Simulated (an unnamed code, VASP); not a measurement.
# PtS2: VASP beside the unnamed code, part 2 of 2

Wanted: the spread between two codes on one cell, functional and k mesh. Of the first pair: The structure shown is the start of the unnamed-code relaxation below; VASP solves that cell, so the two are compared at the walk's first step.

VASP 6.6.1 and the unnamed code.

So far. Step 4 (Comparison): The forces differ by 8.5 meV/Å r.m.s., which is 0.8 % of the r.m.s. force of 1.061 eV/Å (both taken over all components). Where the cell holds vacuum, a pressure given here is an average over it and none of the material.

## 6. VASP: zone-centre phonons, PBEsol, pair 2

Level of this step: PBEsol; plane waves and PAW (Pt, S) (VASP).

The same cell, functional and mesh now go to VASP, with its own data sets.

The input, INCAR:

```
SYSTEM = PtS2
PREC = Accurate
ENCUT = 500
EDIFF = 1E-08
NELM = 120
ISMEAR = 0
SIGMA = 0.01
LREAL = .FALSE.
ALGO = Normal
GGA = PS
NBANDS = 17
LASPH = .TRUE.
LORBIT = 11
LWAVE = .FALSE.
LCHARG = .FALSE.
ISIF = 2
LDIPOL = .TRUE.
IDIPOL = 3
DIPOL = 0.5 0.5 0.339
LVHAR = .TRUE.
IBRION = 8
GGA_COMPAT = .FALSE.
EFERMI = MIDGAP
NELMDL = -8
KPAR = 2
```

The input, POSCAR:

```
PtS2
1.0
    3.4297732245      0.0000000000      0.0000000000
   -1.7148866123      2.9702707417      0.0000000000
    0.0000000000      0.0000000000     29.5040000000
Pt S
1 2
Direct
    0.0000000000      0.0000000000      0.3389370933
    0.3333333333      0.6666666667      0.3823439415
    0.6666666667      0.3333333333      0.2955302451
```

The input, KPOINTS:

```
Automatic mesh
0
Gamma
9 9 1
0 0 0
```

The projector-augmented-wave data sets are Pt and S (PBE family, release 64).

Command:

```
$ mpirun -np 2 vasp_std
```

Numbers of over 12 decimals in the logs are rounded to 6 here.

What it wrote:

```text
[banner, memory and clock lines left out]
running    2 mpi-ranks, on    1 nodes
[...]
[... a notice as in an earlier step ...]

 LDA part: xc-table for (Slater+PW92), standard interpolation
 POSCAR, INCAR and KPOINTS ok, starting setup
[...]
entering main loop
       N       E                     dE             d eps       ncg     rms          rms(c)
DAV:   1     0.178375472696E+03    0.17838E+03   -0.72110E+03   408   0.907E+02
DAV:   2     0.158320208285E+01   -0.17679E+03   -0.16632E+03   664   0.170E+02
DAV:   3    -0.178640861654E+02   -0.19447E+02   -0.19335E+02   528   0.715E+01
DAV:   4    -0.182213227772E+02   -0.35724E+00   -0.35645E+00   572   0.115E+01
[...]
DAV:  37    -0.168709093359E+02   -0.62562E-07   -0.25120E-11   449   0.833E-05    0.796E-05
DAV:  38    -0.168709093544E+02   -0.18584E-07    0.12669E-10   437   0.490E-05    0.185E-05
DAV:  39    -0.168709093573E+02   -0.28865E-08    0.18895E-10   448   0.256E-05
   1 F= -.16870909E+02 E0= -.16870909E+02  d E =0.000000E+00
[...]
RMM:  12    -0.961629504547E-01   -0.33729E-07    0.19968E-08  2464   0.100E-05    0.241E-06
RMM:  13    -0.961629605912E-01   -0.10137E-07    0.24015E-08  2483   0.584E-06    0.758E-07
RMM:  14    -0.961629578597E-01    0.27315E-08    0.19756E-08  2124   0.303E-06    0.392E-07
 first order change of Fermi-energy   0.25365E-03
 force on displaced ion       2 direction 1 : -10.515  -0.000   0.001
 Linear response progress:
  Degree of freedom:   4/  4
       N       E                     dE             d eps       ncg     rms          rms(c)
RMM:   1    -0.157476741462E+00   -0.15748E+00   -0.28553E-02  1066   0.212E+00
RMM:   2    -0.141232881031E+00    0.16244E-01   -0.71567E-03   726   0.528E-01    0.345E-01
RMM:   3    -0.139719943330E+00    0.15129E-02   -0.18226E-02   759   0.510E-01    0.311E-01
RMM:   4    -0.136768343932E+00    0.29516E-02   -0.27935E-03   711   0.238E-01    0.132E-01
[...]
RMM:  24    -0.137289604955E+00   -0.58519E-07    0.53365E-09   649   0.375E-06    0.459E-07
RMM:  25    -0.137289636256E+00   -0.31301E-07    0.12293E-08   621   0.304E-06    0.333E-07
RMM:  26    -0.137289649357E+00   -0.13101E-07    0.70913E-09   548   0.251E-06    0.774E-08
 first order change of Fermi-energy  -0.37557E+00
 force on displaced ion       2 direction 3 :   0.000  -0.000 -11.942
 Linear response finished
```

OUTCAR, selected parts (step 6):

```text
  Total        2.2001428      2.2001428     -0.0947043     -0.0000000     -0.0000000      0.0000000
  in kB       11.7278691     11.7278691     -0.5048216     -0.0000000     -0.0000000      0.0000000
  external PRESSURE =       7.6503055 kB  Pullay stress =       0.0000000 kB

 POSITION                                       TOTAL-FORCE (eV/Angst)
 -----------------------------------------------------------------------------------
      0.00000      0.00000     10.00000        -0.000000     -0.000000      0.000000
     -0.00000      1.98018     11.28068         0.000000      0.000000     -0.025273
      1.71489      0.99009      8.71932        -0.000000     -0.000000      0.025273
 -----------------------------------------------------------------------------------
    total drift:                                0.000000     -0.000000     -0.000021

[... 2 further parts left out ...]
```

Energies printed during the response cycles are not total energies of the cell.

## 7. Comparison

What differs besides the data sets and the points named for the pairs above, as far as they apply: fixed occupations in the unnamed code, narrow Gaussian smearing in VASP; the data sets hold 30 valence electrons in the unnamed code (on its PAW soft_1 files) and 22 in VASP; the cutoff is 420 eV in the unnamed code and 500 eV in VASP. Total energies have different zeros and are not compared.

The two programs side by side:

```tsv
quantity	unnamed code	VASP	difference
optical mode 1 to 2 (cm⁻¹)	303.5	303.3	+0.07 %
optical mode 3 (cm⁻¹)	323.5	327.9	-1.35 %
optical mode 4 to 5 (cm⁻¹)	338.5	338.8	-0.08 %
optical mode 6 (cm⁻¹)	346.6	346.8	-0.05 %
```

Modes are paired by rising frequency, not by their patterns, so a pair may set unlike modes beside each other; they are those without the splitting of longitudinal modes. Where the cell holds vacuum, a pressure given here is an average over it and none of the material.

## 8. VASP: zone-centre phonons, PBEsol, pair 3

Second derivatives magnify differences that forces hide, and they need a tight electronic threshold.

INCAR is that of step 6.

The input, POSCAR:

```
PtS2
1.0
    3.4297732245      0.0000000000      0.0000000000
   -1.7148866123      3.0621347853      0.0000000000
    0.0000000000      0.0000000000     29.5040000000
Pt S
1 2
Direct
    0.0000000000      0.0000000000      0.3389370933
    0.3298253580      0.6596507160      0.3812565051
    0.6701746420      0.3403492840      0.2966176815
```

KPOINTS is that of step 6.

Command:

```
$ mpirun -np 2 vasp_std
```

What it wrote:

```text
[... set-up lines as in an earlier step ...]
 entering main loop
       N       E                     dE             d eps       ncg     rms          rms(c)
DAV:   1     0.178251234250E+03    0.17825E+03   -0.70446E+03   850   0.898E+02
DAV:   2     0.156503147415E+01   -0.17669E+03   -0.16608E+03  1423   0.167E+02
DAV:   3    -0.179211727881E+02   -0.19486E+02   -0.19312E+02  1096   0.717E+01
DAV:   4    -0.182769175967E+02   -0.35574E+00   -0.35509E+00  1143   0.115E+01
[...]
DAV:  29    -0.169132021524E+02   -0.40742E-06   -0.27774E-08   928   0.599E-04    0.262E-03
DAV:  30    -0.169132023473E+02   -0.19482E-06   -0.18236E-08   878   0.576E-04    0.200E-03
DAV:  31    -0.169132023548E+02   -0.75124E-08   -0.21928E-08   922   0.665E-04
   1 F= -.16913202E+02 E0= -.16913202E+02  d E =0.000000E+00
 Linear response reoptimize wavefunctions to high precision
DAV:   1    -0.169132023717E+02   -0.16891E-07   -0.18710E-09   971   0.266E-04
DAV:   2    -0.169132023716E+02    0.16371E-10   -0.10650E-10   879   0.106E-04
 Linear response DOF=           6
 Linear response progress:
[...]
RMM:  12    -0.970919426433E-01   -0.75429E-07   -0.36852E-08  1604   0.271E-05    0.597E-06
RMM:  13    -0.970919655391E-01   -0.22896E-07   -0.55470E-08  1502   0.252E-05    0.151E-06
RMM:  14    -0.970919744117E-01   -0.88726E-08   -0.43412E-09  1584   0.198E-05    0.111E-06
 first order change of Fermi-energy  -0.85062E+00
 force on displaced ion       2 direction 2 :   0.000  -9.998   0.066
 Linear response progress:
  Degree of freedom:   6/  6
       N       E                     dE             d eps       ncg     rms          rms(c)
RMM:   1    -0.154973593841E+00   -0.15497E+00   -0.34646E-02  2241   0.209E+00
RMM:   2    -0.139409183640E+00    0.15564E-01   -0.69866E-03  1510   0.515E-01    0.330E-01
RMM:   3    -0.137544106894E+00    0.18651E-02   -0.16320E-02  1579   0.484E-01    0.284E-01
RMM:   4    -0.135234933529E+00    0.23092E-02   -0.22812E-03  1484   0.218E-01    0.126E-01
[...]
RMM:  25    -0.135735723416E+00   -0.28070E-07   -0.56780E-08  1594   0.159E-05    0.326E-07
RMM:  26    -0.135735746077E+00   -0.22661E-07   -0.40641E-08  1620   0.159E-05    0.120E-07
RMM:  27    -0.135735747025E+00   -0.94711E-09   -0.38017E-08  1625   0.158E-05    0.914E-08
 first order change of Fermi-energy  -0.13304E+00
 force on displaced ion       2 direction 3 :  -0.000   0.085 -11.738
 Linear response finished
```

From OUTCAR (step 8):

```text
  Total        1.6505101      0.3957217     -0.0889727     -0.0000000      0.0015257     -0.0000000
  in kB        8.5341087      2.0461142     -0.4600411     -0.0000000      0.0078888     -0.0000000
  external PRESSURE =       3.3733939 kB  Pullay stress =       0.0000000 kB

 POSITION                                       TOTAL-FORCE (eV/Angst)
 -----------------------------------------------------------------------------------
      0.00000      0.00000     10.00000         0.000000      0.000000      0.000000
     -0.00000      2.01994     11.24859        -0.000000      0.000664     -0.023872
      1.71489      1.04220      8.75141         0.000000     -0.000664      0.023872
 -----------------------------------------------------------------------------------
    total drift:                               -0.000000     -0.000000     -0.000017

[... 2 further parts left out ...]
```

## 9. The unnamed code: zone-centre phonons, PBEsol, pair 3

The same cell, functional and mesh now go to the unnamed code, which takes its cutoff from its data sets.

The cell is taken from a series of runs on this material, whose earlier steps may have relaxed, scaled, displaced or heated it; both programs get it as it stands.

The input, input.yaml:

```yaml
crystal:
  lattice:
    - [3.4297732245, 0.0, 0.0]
    - [-1.7148866123, 3.0621347853, 0.0]
    - [0.0, 0.0, 29.504]
  atoms:
    - { symbol: Pt, position: [0.0, 0.0, 0.3389370933] }
    - { symbol: S, position: [0.329825358, 0.659650716, 0.3812565051] }
    - { symbol: S, position: [0.670174642, 0.340349284, 0.2966176815] }
  periodic: [true, true, false]
kpoints:
  mp_grid: { grid: [9, 9, 1] }
hamiltonian:
  xc: pbesol
  pseudopotentials: { kind: paw, paw: { folder: soft_1 }, xc_functional: pbe }
scf:
  occupations: { method: fixed }
output:
  eigenvalues: true
phonons:
  method: dfpt
```

Command:

```
$ dft run input.yaml --threads 4 --pin off --max-ram 16384MiB --backend cpu --events-out ev --progress --plain --runs-dir out
```

What it wrote:

```text
[...]
Crystal: 3 atoms, lattice volume = 309.864 Å³
Basis set: ecut = 420 eV, 6009 PW (Γ), exchange–correlation on 48×48×400 points (8 copies of the dense FFT grid, shifted against one another)
Bands: 19, of which v1, the nominal top of the filled ones, is band 15 counted from 1 (14 counted from 0)
Symmetry: 4 space group operations
[...]
k-point 2: bands = [... 11 lower, -8.4512, -6.7229, -6.5076, -6.4450, -4.5428, -3.4198, 0.1091, 0.3223]
  k-point 24: bands = [... 11 lower, -8.2503, -8.0662, -7.4585, -6.4385, -4.5101, -3.5039, 0.4337, 1.1173]
[...]
ASR residual: 2.617e-4 → 0.000e0 eV/Å²; symmetrization residual: 7.961e-6 eV/Å²
[...]
ASR residual per site (eV/Å²): 2.62e-4 1.46e-5 1.74e-5
  Γ frequencies (cm⁻¹): 0.00 0.00 0.00 299.82 303.82 324.69 325.54 334.07 341.47
[...]
[key lines of the parts left out:]
SCF converged after 11 iterations
Free energy (F): -14156.354414 eV
Fermi energy:    -6.313195 eV
```

Run time: 42 s. Hardware: 4 threads of Arm Neoverse V2, shared host; peak memory 0.93 GiB.

## 10. Differences

What differs besides the data sets and the points named for the pairs above, as far as they apply: the data sets hold 30 valence electrons in the unnamed code (on its PAW soft_1 files) and 22 in VASP. Total energies have different zeros and are not compared.

Compared:

```tsv
quantity	unnamed code	VASP	difference
optical mode 1 (cm⁻¹)	299.8	299.4	+0.13 %
optical mode 2 (cm⁻¹)	303.8	303.5	+0.12 %
optical mode 3 (cm⁻¹)	324.7	325.7	-0.30 %
optical mode 4 (cm⁻¹)	325.5	328.5	-0.89 %
optical mode 5 (cm⁻¹)	334.1	334.4	-0.11 %
optical mode 6 (cm⁻¹)	341.5	341.9	-0.14 %
```

Modes are paired by rising frequency, not by their patterns, so a pair may set unlike modes beside each other; they are those without the splitting of longitudinal modes. Where the cell holds vacuum, a pressure given here is an average over it and none of the material.

## 11. What came out

| Property | Result |
| --- | --- |
| r.m.s. force difference (single point, PBEsol, start cell) | 0.80 % of the r.m.s. force |
| r.m.s. difference of the optical zone-centre modes, each program's sorted by frequency (zone-centre phonons, PBEsol, pair 2) | 1.8 cm⁻¹ |
| difference in optical mode 3 (zone-centre phonons, PBEsol, pair 2) | -1.3 % |
| r.m.s. difference of the optical zone-centre modes, each program's sorted by frequency (zone-centre phonons, PBEsol, pair 3) | 1.3 cm⁻¹ |
| difference in optical mode 4 (zone-centre phonons, PBEsol, pair 3) | -0.9 % |

In words: The r.m.s. force difference is 0.80 % of the r.m.s. force (single point, PBEsol, start cell), within the 3 % picked in this series as the mark of a large difference. The data sets hold unlike numbers of valence electrons (30 in the unnamed code and 22 in VASP), so part of the differences may come from the potentials. Among the rows given in per cent, the largest difference of the zone-centre phonons, PBEsol, pair 2 pair is in optical mode 3, -1.3 %. Among the rows given in per cent, the largest difference of the zone-centre phonons, PBEsol, pair 3 pair is in optical mode 4, -0.9 %. 5 further pairs of this series are not shown here. How closely two codes agree says nothing of how well the functional describes the real material.

## A check: the dipole correction in a response run

The input of VASP's phonon run in step 6 combines linear response (IBRION = 8) with the dipole correction (LDIPOL). VASP doesn't warn of that, but in this version the combination can spoil the modes that move atoms along the normal.

The rerun leaves the dipole correction out. Changes to INCAR:

```diff
-LDIPOL = .TRUE.
-IDIPOL = 3
-DIPOL = 0.5 0.5 0.339
-LVHAR = .TRUE.
-KPAR = 2
+KPAR = 4
```

KPAR shares the k points among the ranks. The runs side by side:

| run | LDIPOL |
| --- | --- |
| first run | on |
| rerun | off |
| finite displacements | on |

The modes in cm⁻¹, with imaginary ones negative and each column sorted, so that a row need not be the same vibration throughout:

| no. | first run | rerun | finite displacements | unnamed code, unchanged |
| --- | --- | --- | --- | --- |
| 1 | -4.9 | -0.1 | -0.1 | 0.0 |
| 2 | 0.0 | 0.0 | 0.0 | 0.0 |
| 3 | 0.0 | 0.0 | 0.0 | 0.0 |
| 4 | 303.3 | 303.3 | 303.2 | 303.5 |
| 5 | 303.3 | 303.3 | 303.2 | 303.5 |
| 6 | 327.9 | 324.4 | 324.5 | 323.5 |
| 7 | 338.8 | 338.8 | 338.9 | 338.5 |
| 8 | 338.8 | 338.8 | 338.9 | 338.5 |
| 9 | 346.8 | 346.4 | 346.5 | 346.6 |

Finite displacements (IBRION = 6) are an independent check, and do work with the dipole correction. Row by row, the rerun and that check differ by at most 0.2 cm⁻¹. The first run was on 2 MPI ranks of Intel Xeon 6975P-C (Granite Rapids), shared host. The new runs used another build of VASP 6.6.1, on 4 MPI ranks of AMD EPYC (Zen 3) in a virtual machine, shared host.

Other runs of this study shared this setting, and were rerun too (modes are numbered from the lowest):

| run | quantity | first | rerun |
| --- | --- | --- | --- |
| PBEsol phonon run (step 8) | mode 1 (cm⁻¹) | -3.7 | -0.1 |
|  | mode 7 (cm⁻¹) | 328.5 | 326.0 |

Row by row, the first run and the rerun differ by at most 4.9 cm⁻¹. Row by row, the rerun and the unnamed code differ by at most 1.0 cm⁻¹. The other numbers above are still those of the first settings.

[Lines on the potential files, build, host, timing and source positions are cut from VASP's logs without a mark.]

[Logs are printed without paths, hosts, clocks, repeated set-up lines and the standing remarks that a program may print on its own settings, such as how far it seeks lower states.]

[Hosts, paths, dates, database ids (printed as entryN), source tags and the programs' standing remarks are cut or masked in the printed files.]

[VASP runs that did not converge can be left out without a line of their own.]
